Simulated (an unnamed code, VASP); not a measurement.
# HfS2 in two plane-wave programs

One calculation is typed for both programs; each brings its own data sets. How far apart do they land? The cell is taken from a series of runs on this material, whose earlier steps may have relaxed, scaled, displaced or heated it; both programs get it as it stands.

Method: plane waves, with VASP 6.6.1 beside it; PBE, in the unnamed code.

**1. The structure**

The cell holds 3 atoms: 1 Hf and 2 S. Its edges and angles: a = 3.652 Å, b = 3.597 Å, c = 29.504 Å, α = 90.0°, β = 90.0°, γ = 120.5°. Vacuum lies along c.

**2. The unnamed code: zone-centre phonons, PBE, pair 1**

The unnamed code runs on its PAW soft_1 files.

Second derivatives magnify differences that forces hide, and they need a tight electronic threshold.

input.yaml

```yaml
crystal:
  lattice:
    - [3.6519282786, 0.0, 0.0]
    - [-1.8259641393, 3.0994094089, 0.0]
    - [0.0, 0.0, 29.504]
  atoms:
    - { symbol: Hf, position: [0.0, 0.0, 0.3389370933] }
    - { symbol: S, position: [0.3348953733, 0.6697907466, 0.3885168523] }
    - { symbol: S, position: [0.6651046267, 0.3302092534, 0.2893573343] }
  periodic: [true, true, false]
kpoints:
  mp_grid: { grid: [9, 9, 1] }
hamiltonian:
  xc: pbe
  pseudopotentials: { kind: paw, paw: { folder: soft_1 } }
scf:
  occupations: { method: fixed }
output:
  eigenvalues: true
phonons:
  method: dfpt
```

Launch:

```console
dft run input.yaml --threads 4 --pin off --max-ram 16384MiB --backend cpu --events-out ev --progress --plain --runs-dir out
```

Numbers of over 12 decimals in the logs are rounded to 6 here.

Output:

```text
Warning: crystal.symmetry: narrowed to the stabiliser of the run's FFT grids — unitary ops 4 → 2. A phonons.method: dfpt run fills in the rows of the dynamical matrix that it does not solve by its symmetry operations, which is exact only for operations that map its FFT grids onto themselves: filled in by any other, the frequencies could depend on the order in which like atoms are typed, or, by more than the grids' own error, on where the crystal sits among the grids' points. Excluded: 2 operations. The run can therefore solve more perturbations, solve them on more k-points, or both, and cost more. [rest of the remark cut]
Engine: dft, aarch64-unknown-linux-gnu
Pseudopotentials: kind: paw
Pseudopotential: Hf, paw, valence charge 26, recommended cutoff 420 eV (normal), soft_1/Hf.paw
Pseudopotential: S, paw, valence charge 6, recommended cutoff 420 eV (normal), soft_1/S.paw
Functional definition: PBE
  parameter kappa = 0.804
  parameter beta = 0.066725
  exchange = pbe_x(kappa = kappa, mu = beta*pi^2/3)
  correlation = pbe_c(beta = beta)
Crystal: 3 atoms, lattice volume = 333.950 Å³
Basis set: ecut = 420 eV, 6415 PW (Γ), exchange–correlation on 50×50×400 points (8 copies of the dense FFT grid, shifted against one another)
Bands: 23, of which v1, the nominal top of the filled ones, is band 19 counted from 1 (18 counted from 0)
Symmetry: 4 space group operations
k-points: 25 of 81 (irreducible under 2 space group operations, time reversal used)
Non-local potential: Hf, projectors of the file, l = 0: 3, l = 1: 2, l = 2: 2, l = 3: 3
Non-local potential: S, projectors of the file, l = 0: 2, l = 1: 2, l = 2: 1
PAW form: soft (Blöchl's): semilocal exchange-correlation on the pseudo side does not see the compensation charge
PAW one-centre angular grid: Hf, 590 points (default); XC on 64 Gauss nodes
PAW one-centre angular grid: S, 110 points (default); XC on 64 Gauss nodes
Initial density: superposition of atomic densities (neutral atoms: chi_scale 0, normalization atom)
Initial wavefunctions: pseudopotential atomic-orbital guess
Functional: x = pbe(κ = 0.804, μ = 0.219515), c = pbe(β = 0.066725)
SCF iter   1: F=—  HF=-17531.928284 eV  |F-HF|=—  |Δ(HF+E_count)|=         —  Δρ=2.37e-2  dr2=3.02e0  ethr=3.10e-3  ⟨swp⟩=7.3  Hψ=3263  notcnv=0  defer=41
preconditioner: auto → none  [insulator: Δε(μ)=2.101 eV  Ē_g=11.540 eV  n_scr=16 (ndim 8)  ℏωp=11.1 eV  f_vac=0.772  ε∞_Penn≈1.9]
SCF iter   2: F=—  HF=-17531.257556 eV  |F-HF|=—  |Δ(HF+E_count)|=   6.71e-1  Δρ=1.27e-2  dr2=1.11e0  ethr=3.10e-3  ⟨swp⟩=4.4  Hψ=1656  notcnv=0  defer=44
SCF iter   3: F=—  HF=-17531.081892 eV  |F-HF|=—  |Δ(HF+E_count)|=   1.76e-1  Δρ=6.43e-3  dr2=2.82e-1  ethr=2.91e-3  ⟨swp⟩=4.5  Hψ=1376  notcnv=0  defer=48
SCF iter   4: F=—  HF=-17531.035393 eV  |F-HF|=—  |Δ(HF+E_count)|=   4.65e-2  Δρ=3.25e-3  dr2=3.03e-2  ethr=7.43e-4  ⟨swp⟩=3.4  Hψ=1120  notcnv=0  defer=49
SCF iter   5: F=—  HF=-17531.036779 eV  |F-HF|=—  |Δ(HF+E_count)|=   1.39e-3  Δρ=8.45e-4  dr2=1.39e-3  ethr=7.98e-5  ⟨swp⟩=3.9  Hψ=1349  notcnv=0  defer=50
SCF iter   6: F=—  HF=-17531.036303 eV  |F-HF|=—  |Δ(HF+E_count)|=   4.76e-4  Δρ=2.42e-4  dr2=3.32e-4  ethr=3.66e-6  ⟨swp⟩=3.0  Hψ=1367  notcnv=0  defer=50
SCF iter   7: F=—  HF=-17531.036240 eV  |F-HF|=—  |Δ(HF+E_count)|=   6.28e-5  Δρ=4.02e-5  dr2=4.00e-6  ethr=8.74e-7  ⟨swp⟩=3.3  Hψ=1187  notcnv=0  defer=50
SCF iter   8: F=—  HF=-17531.036246 eV  |F-HF|=—  |Δ(HF+E_count)|=   5.67e-6  Δρ=9.89e-6  dr2=1.86e-7  ethr=1.05e-8  ⟨swp⟩=3.5  Hψ=1421  notcnv=0  defer=50
SCF iter   9: F=—  HF=-17531.036212 eV  |F-HF|=—  |Δ(HF+E_count)|=   3.35e-5  Δρ=3.54e-6  dr2=1.46e-7  ethr=4.88e-10  ⟨swp⟩=3.4  Hψ=1377  notcnv=0  defer=50
SCF iter  10: F=—  HF=-17531.036212 eV  |F-HF|=—  |Δ(HF+E_count)|=   3.06e-8  Δρ=8.07e-7  dr2=5.73e-9  ethr=3.85e-10  ⟨swp⟩=2.4  Hψ=770  notcnv=0  defer=50
SCF iter  11: F=—  HF=-17531.036212 eV  |F-HF|=—  |Δ(HF+E_count)|=  2.07e-10  Δρ=2.31e-7  dr2=1.78e-10  ethr=1.51e-11  ⟨swp⟩=3.5  Hψ=1329  notcnv=0  defer=50
SCF iter  12: F=-17531.036212 eV  HF=-17531.036212 eV  |F-HF|=1.06e-10  |Δ(HF+E_count)|=  2.18e-11  Δρ=1.03e-7  dr2=3.08e-11  ethr=1.00e-12  ⟨swp⟩=21.4  Hψ=6512  notcnv=0
SCF 1 converged in 12 iterations: F = -17531.036212 eV  dr2 = 3.08e-11
  greatest PAW one-centre occupation: 0.999 electrons in one spin orbital (limit 2), on the Hf atom at site 0 (counted from 0), in its partial waves of l = 0
DFPT response loops at Γ: preconditioner auto → none (the input reference at scf.mixing.eps_inf says where Resta's filter doesn't serve); β = 0.50; Broyden in place of MSR1
SCF converged after 12 iterations
Free energy (F): -17531.036212 eV
Harris-Foulkes:  -17531.036212 eV  (|F-HF|=1.06e-10)
Internal energy: -17531.036212 eV  (E = F + TS)
E sigma→0 (E₀):  -17531.036212 eV
Fermi energy:    -6.269923 eV
--- Per-component energies (eV) ---
  E_band       = -789.768679
  E_kinetic    = 615.801646
  E_local      = -80046.034407  (includes V_loc(G=0)·N_el)
  E_nonlocal   = 130.020084
  E_hartree    = 39504.265040
  E_xc         = -443.731236
  E_vxc        = -419.308006  (∫ρ·V_xc dr)
  E_paw        = -8914.774110  (= ΣΔE_a)
  E_vpaw       = -78.777854  (= ΣTr[D̂ρ^β])
  E_aug_tail   = 0.000081  (compensation charges beyond the density's cutoff)
  E_ewald      = 31623.416691
  E_smearing   = -0.000000  (= −TS)
  E_closure    = -0.000000  (closes the sum)
  Σ components = -17531.036212   (vs F -17531.036212, Δ=0.00e0)
--- Band table (eV; the first three rows and the last of 25) ---
  k-point 0: bands = [... 15 lower, -8.8577, -7.2736, -6.3809, -6.2699, -4.3589, -4.1900, -3.5994, -1.0370]
  k-point 1: bands = [... 15 lower, -8.9149, -7.1042, -6.9889, -6.7254, -4.2351, -3.9281, -3.3380, -1.2490]
  k-point 2: bands = [... 15 lower, -8.7802, -8.4679, -7.2287, -6.8469, -4.5770, -3.1996, -2.8502, -1.3896]
  k-point 24: bands = [... 15 lower, -8.9030, -8.6392, -8.3429, -7.3506, -3.7800, -3.4125, -2.2145, -1.1354]
--- Phonons (Γ-DFPT): 9 representative perturbations + reference, on 25 of 81 k-points (Σ response iterations 40) ---
  ASR residual: 4.471e-5 → 0.000e0 eV/Å²; symmetrization residual: 2.660e-6 eV/Å²
  The last average, over the group as it would stand without the narrowing to the FFT grids, took up to 7.639e-7 eV/Å² of the zone centre's force constants
  ASR residual per site (eV/Å²): 1.92e-5 4.17e-5 4.47e-5
  Γ frequencies (cm⁻¹): 0.00 0.00 0.00 140.96 144.87 249.19 251.66 319.78 320.09
  non-analytic LO–TO correction: not included (Born effective charges unavailable; polar crystals: no LO–TO splitting at Γ)
```

Run time: 56 s. Hardware: 4 threads of Arm Neoverse V2, shared host; peak memory 1.1 GiB.

[end of part 1 of 3]

[Lines on the potential files, build, host, timing and source positions are cut from VASP's logs without a mark.]

[Logs are printed without paths, hosts, clocks, repeated set-up lines and the standing remarks that a program may print on its own settings, such as how far it seeks lower states.]

[Hosts, paths, dates, database ids (printed as entryN), source tags and the programs' standing remarks are cut or masked in the printed files.]

[VASP runs that did not converge can be left out without a line of their own.]
